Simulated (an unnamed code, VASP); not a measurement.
# Mo2N: VASP beside the unnamed code, part 2 of 2

Aim: how closely do two programs agree when they are given the same cell, functional and k mesh? The cell is taken from a series of runs on this material, whose earlier steps may have relaxed, scaled, displaced or heated it; both programs get it as it stands.

VASP 6.6.1 and the unnamed code.

So far: Set-up; VASP: zone-centre phonons, PBE.

## 3. The unnamed code: zone-centre phonons, PBE

Level of this step: the unnamed code beside VASP: Kohn-Sham DFT, plane waves, PBE (unnamed code).

The unnamed code runs on its PAW soft_1 files.

The same cell, functional, mesh and smearing now go to the unnamed code, which takes its cutoff from its data sets.

Contents of input.yaml:

```yaml
crystal:
  lattice:
    - [2.8011454422, 0.0, 0.0]
    - [-1.4005727211, 2.5228976371, 0.0]
    - [0.0, 0.0, 28.6]
  atoms:
    - { symbol: "N", position: [0.0, 0.0, 0.3496503497] }
    - { symbol: Mo, position: [0.3238953954, 0.6477907908, 0.3961527112] }
    - { symbol: Mo, position: [0.6761046046, 0.3522092092, 0.3031479882] }
  periodic: [true, true, false]
kpoints:
  mp_grid: { grid: [18, 18, 1] }
hamiltonian:
  xc: pbe
  pseudopotentials: { kind: paw, paw: { folder: soft_1 } }
scf:
  occupations: { method: methfessel_paxton, width: 0.2 }
output:
  eigenvalues: true
phonons:
  method: dfpt
```

Run with:

```sh
> dft run input.yaml --threads 4 --pin off --max-ram 16384MiB --backend cpu --events-out ev --progress --plain --runs-dir out
```

Numbers of over 12 decimals in the logs are rounded to 6 here.

The log of the run:

```text
Warning: crystal.symmetry: narrowed to the stabiliser of the run's FFT grids — unitary ops 4 → 2. A phonons.method: dfpt run fills in the rows of the dynamical matrix that it does not solve by its symmetry operations, which is exact only for operations that map its FFT grids onto themselves: filled in by any other, the frequencies could depend on the order in which like atoms are typed, or, by more than the grids' own error, on where the crystal sits among the grids' points. Excluded: 2 operations. The run can therefore solve more perturbations, solve them on more k-points, or both, and cost more. [rest of the remark cut]
Engine: dft, aarch64-unknown-linux-gnu
Pseudopotentials: kind: paw
Pseudopotential: N, paw, valence charge 5, recommended cutoff 420 eV (normal), soft_1/N.paw
Pseudopotential: Mo, paw, valence charge 14, recommended cutoff 420 eV (normal), soft_1/Mo.paw
Functional definition: PBE
  parameter kappa = 0.804
  parameter beta = 0.066725
  exchange = pbe_x(kappa = kappa, mu = beta*pi^2/3)
  correlation = pbe_c(beta = beta)
Crystal: 3 atoms, lattice volume = 202.116 Å³
Basis set: ecut = 420 eV, 3975 PW (Γ), exchange–correlation on 40×40×384 points (8 copies of the dense FFT grid, shifted against one another)
Bands: 21, of which v1, the nominal top of the filled ones, is band 17 counted from 1 (16 counted from 0)
Symmetry: 4 space group operations
k-points: 91 of 324 (irreducible under 2 space group operations, time reversal used)
Non-local potential: N, projectors of the file, l = 0: 2, l = 1: 2, l = 2: 1
Non-local potential: Mo, projectors of the file, l = 0: 3, l = 1: 2, l = 2: 2, l = 3: 1
PAW form: soft (Blöchl's): semilocal exchange-correlation on the pseudo side does not see the compensation charge
PAW one-centre angular grid: N, 110 points (default); XC on 64 Gauss nodes
PAW one-centre angular grid: Mo, 590 points (default); XC on 64 Gauss nodes
Initial density: superposition of atomic densities (neutral atoms: chi_scale 0, normalization atom)
Initial wavefunctions: pseudopotential atomic-orbital guess
Functional: x = pbe(κ = 0.804, μ = 0.219515), c = pbe(β = 0.066725)
SCF iter   1: F=—  HF=-10297.632378 eV  |F-HF|=—  |Δ(HF+E_count)|=         —  Δρ=7.57e-2  dr2=1.60e1  ethr=3.10e-3  ⟨swp⟩=12.5  Hψ=34007  notcnv=0
automatic band count: the SCF goes on with 25 bands, as 21 were too few: they end inside the smearing window of the response
preconditioner: auto → LDOS  [metal: Δε(μ)=0.017 eV  Ē_g=9.804 eV  σ=0.200 eV  W_gap=0.07  n_scr=18 (ndim 8)  ℏωp=10.8 eV  f_vac=0.737  D(μ)=1.98/eV (n_scr^D=12)  β→1.0]
SCF iter   2: F=—  HF=-10295.029215 eV  |F-HF|=—  |Δ(HF+E_count)|=    2.60e0  S|Δr|=    0.00e0  Δρ=5.43e-2  dr2=6.26e0  ethr=3.10e-3  ⟨swp⟩=5.2  Hψ=7936  notcnv=0  defer=180
SCF iter   3: F=—  HF=-10293.899099 eV  |F-HF|=—  |Δ(HF+E_count)|=    1.13e0  S|Δr|=    0.00e0  Δρ=7.52e-3  dr2=1.60e-1  ethr=3.10e-3  ⟨swp⟩=4.0  Hψ=6244  notcnv=0  defer=160
SCF iter   4: F=—  HF=-10293.876966 eV  |F-HF|=—  |Δ(HF+E_count)|=   2.21e-2  S|Δr|=    0.00e0  Δρ=1.80e-3  dr2=6.19e-3  ethr=4.84e-4  ⟨swp⟩=3.6  Hψ=5612  notcnv=0  defer=156
SCF iter   5: F=—  HF=-10293.875249 eV  |F-HF|=—  |Δ(HF+E_count)|=   1.72e-3  S|Δr|=    0.00e0  Δρ=6.11e-4  dr2=6.75e-4  ethr=1.88e-5  ⟨swp⟩=4.2  Hψ=5184  notcnv=0  defer=156
SCF iter   6: F=—  HF=-10293.875321 eV  |F-HF|=—  |Δ(HF+E_count)|=   7.21e-5  S|Δr|=    0.00e0  Δρ=1.75e-4  dr2=8.30e-5  ethr=2.05e-6  ⟨swp⟩=3.8  Hψ=4734  notcnv=0  defer=156
SCF iter   7: F=—  HF=-10293.875350 eV  |F-HF|=—  |Δ(HF+E_count)|=   2.94e-5  S|Δr|=    0.00e0  Δρ=5.21e-5  dr2=8.72e-6  ethr=2.52e-7  ⟨swp⟩=3.9  Hψ=4811  notcnv=0  defer=156
SCF iter   8: F=—  HF=-10293.875353 eV  |F-HF|=—  |Δ(HF+E_count)|=   2.57e-6  S|Δr|=    0.00e0  Δρ=1.32e-5  dr2=4.29e-7  ethr=2.64e-8  ⟨swp⟩=3.3  Hψ=4045  notcnv=0  defer=156
SCF iter   9: F=—  HF=-10293.875495 eV  |F-HF|=—  |Δ(HF+E_count)|=   1.42e-4  S|Δr|=    0.00e0  Δρ=4.39e-6  dr2=5.28e-8  ethr=1.30e-9  ⟨swp⟩=3.7  Hψ=4583  notcnv=0  defer=156
SCF iter  10: F=—  HF=-10293.875495 eV  |F-HF|=—  |Δ(HF+E_count)|=   3.31e-9  S|Δr|=    0.00e0  Δρ=1.26e-6  dr2=5.16e-9  ethr=1.60e-10  ⟨swp⟩=3.7  Hψ=4451  notcnv=0  defer=156
SCF iter  11: F=—  HF=-10293.875495 eV  |F-HF|=—  |Δ(HF+E_count)|=   1.77e-8  S|Δr|=    0.00e0  Δρ=7.64e-7  dr2=7.54e-10  ethr=1.56e-11  ⟨swp⟩=4.0  Hψ=4942  notcnv=0  defer=156
SCF iter  12: F=-10293.875495 eV  HF=-10293.875495 eV  |F-HF|=8.79e-10  |Δ(HF+E_count)|=   1.68e-9  S|Δr|=    0.00e0  Δρ=7.68e-8  dr2=7.50e-12  ethr=1.00e-12  ⟨swp⟩=23.9  Hψ=24339  notcnv=0
SCF 1 converged in 12 iterations: F = -10293.875495 eV  dr2 = 7.50e-12
  greatest PAW one-centre occupation: 0.999 electrons in one spin orbital (limit 2), on the Mo atom at site 2 (counted from 0), in its partial waves of l = 0
DFPT response loops at Γ: preconditioner auto → none (partly filled bands, converged f_vac=0.745); β = 0.50; Broyden in place of MSR1
SCF converged after 12 iterations
Stability not checked: this state was not tested for a lower state beside it, because cold or Methfessel-Paxton smearing, or corrected tetrahedra, fill the levels in a way that the test cannot read (fill_not_monotonic; see scf.lower_state_search)
Free energy (F): -10293.875495 eV
Harris-Foulkes:  -10293.875495 eV  (|F-HF|=8.79e-10)
Internal energy: -10293.874639 eV  (E = F + TS)
E sigma→0 (E₀):  -10293.875281 eV
Entropy (-TS):   -0.000856 eV (-0.285 meV/atom)
Fermi energy:    -4.978066 eV
Step filling:    the computed levels leave a gap of 0.0164 eV = 0.1 smearing widths at the electron count; against every level under it full and every level over it empty, smearing changes F+E_penalty+E_count by -0.318 meV and its σ→0 estimate by -0.104 meV
--- Per-component energies (eV) ---
  E_band       = -927.183923
  E_kinetic    = 969.724733
  E_local      = -80464.580571  (includes V_loc(G=0)·N_el)
  E_nonlocal   = 333.128266
  E_hartree    = 39542.175280
  E_xc         = -408.773409
  E_vxc        = -510.632215  (∫ρ·V_xc dr)
  E_paw        = -6551.561561  (= ΣΔE_a)
  E_vpaw       = -339.175414  (= ΣTr[D̂ρ^β])
  E_aug_tail   = 0.000987  (compensation charges beyond the density's cutoff)
  E_ewald      = 36286.011637
  E_smearing   = -0.000856  (= −TS)
  E_closure    = 0.000000  (closes the sum)
  Σ components = -10293.875495   (vs F -10293.875495, Δ=0.00e0)
--- Band table (eV; the first three rows and the last of 91) ---
  k-point 0: bands = [... 13 lower, -6.6325, -6.0710, -5.8793, -5.8372, -5.1931, -4.6863, -4.4783, -4.3948, ... 4 higher]
  k-point 1: bands = [... 13 lower, -6.8015, -6.0182, -5.9223, -5.7947, -5.2287, -4.9924, -4.5355, -3.9841, ... 4 higher]
  k-point 2: bands = [... 13 lower, -7.1620, -6.2627, -5.9151, -5.5466, -5.1449, -5.0480, -4.6637, -3.7656, ... 4 higher]
  k-point 90: bands = [... 13 lower, -6.9776, -6.5308, -6.0173, -4.7416, -3.7087, -3.3560, -2.3888, -2.0034, ... 4 higher]
  ° read free of the cell's end (the report's vacuum.weakly_bound_levels)
--- Phonons (Γ-DFPT): 9 representative perturbations + reference, on 91 of 324 k-points (Σ response iterations 51) ---
  ASR residual: 2.638e-5 → 0.000e0 eV/Å²; symmetrization residual: 1.585e-5 eV/Å²
  The last average, over the group as it would stand without the narrowing to the FFT grids, took up to 6.892e-7 eV/Å² of the zone centre's force constants
  ASR residual per site (eV/Å²): 2.52e-5 2.56e-5 2.64e-5
  Γ frequencies (cm⁻¹): 0.00 0.00 0.00 57.94 108.50 129.40 199.76 292.27 608.19
  non-analytic LO–TO correction: not included (Born effective charges unavailable; polar crystals: no LO–TO splitting at Γ)
```

It took 2.3 min on 4 threads of Arm Neoverse V1, shared host; peak memory 1.4 GiB.

The column dr2 measures how far the density is from self-consistency, as an energy; F and HF (Harris–Foulkes) agree once it is small.

## 4. Side by side

Known differences besides the potentials themselves: the unnamed code cuts the interaction across the vacuum, VASP repeats the sheet with a dipole correction (LDIPOL); the cutoff is 420 eV in the unnamed code and 600 eV in VASP. Total energies have different zeros and are not compared.

Both answers:

```
                              quantity  unnamed   VASP  difference
frequency 1 of the sorted lists (cm⁻¹)     0.0  -577.8      +577.8
```

That frequency is where the two lists differ most. Here are all the zone-centre modes by rising frequency (cm⁻¹; imaginary ones negative). Three are rigid translations and should lie at zero:

```
program                                                        modes
 unnamed      0.0, 0.0, 0.0, 57.9, 108.5, 129.4, 199.8, 292.3, 608.2
   VASP  -577.8, -0.5, -0.2, 61.0, 108.5, 129.4, 200.6, 293.2, 669.9
```

Not compared: the zone-centre modes one by one (VASP has an acoustic mode far from zero). Where the cell holds vacuum, a pressure given here is an average over it and none of the material.

## 5. Outcome

| Property | Result |
| --- | --- |
| difference in frequency 1 of the sorted lists (zone-centre phonons, PBE) | 578 cm⁻¹ |

In words: The difference in frequency 1 of the sorted lists is 578 cm⁻¹ (zone-centre phonons, PBE). What causes the difference of the zone-centre phonons, PBE pair stays open here. Such differences can come from data sets, numerical settings and the points named under the comparisons, not from the functional's error against experiment.

## Correction: the dipole correction in a response run

The run discussed here is shown in an earlier part, not in this one.

The input of VASP's phonon run of Mo2N at PBE combines linear response (IBRION = 8) with the dipole correction (LDIPOL). VASP doesn't warn of that, but in this version the combination can spoil the modes that move atoms along the normal. The modes show it: a free slab can be moved in any direction at no cost, so three of them must be zero, yet only two lie within 10 cm⁻¹ of zero.

The rerun leaves the dipole correction out. Changes to INCAR:

```diff
-LDIPOL = .TRUE.
-IDIPOL = 3
-DIPOL = 0.5 0.5 0.35
-LVHAR = .TRUE.
-KPAR = 2
+KPAR = 8
```

KPAR shares the k points among the ranks. The runs side by side:

| run | LDIPOL |
| --- | --- |
| first run | on |
| rerun | off |
| finite displacements | on |

The modes in cm⁻¹, with imaginary ones negative and each column sorted, so that a row need not be the same vibration throughout:

| no. | first run | rerun | finite displacements | unnamed code, unchanged |
| --- | --- | --- | --- | --- |
| 1 | -577.8 | -0.5 | -0.7 | 0.0 |
| 2 | -0.5 | -0.3 | -0.1 | 0.0 |
| 3 | -0.2 | -0.1 | 0.0 | 0.0 |
| 4 | 61.0 | 61.0 | 62.1 | 57.9 |
| 5 | 108.5 | 108.5 | 108.2 | 108.5 |
| 6 | 129.4 | 129.4 | 129.4 | 129.4 |
| 7 | 200.6 | 200.7 | 200.6 | 199.8 |
| 8 | 293.2 | 293.2 | 292.2 | 292.3 |
| 9 | 669.9 | 609.6 | 609.6 | 608.2 |

Finite displacements (IBRION = 6) are an independent check, and do work with the dipole correction. Row by row, the rerun and that check differ by at most 1.1 cm⁻¹. The first run was on 2 MPI ranks of Intel Xeon 6975P-C (Granite Rapids), shared host. The new runs used another build of VASP 6.6.1, on 8 MPI ranks of AMD EPYC (Zen 4) in a virtual machine, shared host.

Row by row, the first run and the rerun differ most at no. 1 (-577.8 against -0.5 cm⁻¹) and no. 9 (669.9 against 609.6 cm⁻¹). Row by row, the rerun and the unnamed code differ by at most 3.1 cm⁻¹. The new values replace the first ones. The other numbers above are still those of the first settings.

[Lines on the potential files, build, host, timing and source positions are cut from VASP's logs without a mark.]

[Logs are printed without paths, hosts, clocks, repeated set-up lines and the standing remarks that a program may print on its own settings, such as how far it seeks lower states.]

[Hosts, paths, dates, database ids (printed as entryN), source tags and the programs' standing remarks are cut or masked in the printed files.]

[VASP runs that did not converge can be left out without a line of their own.]
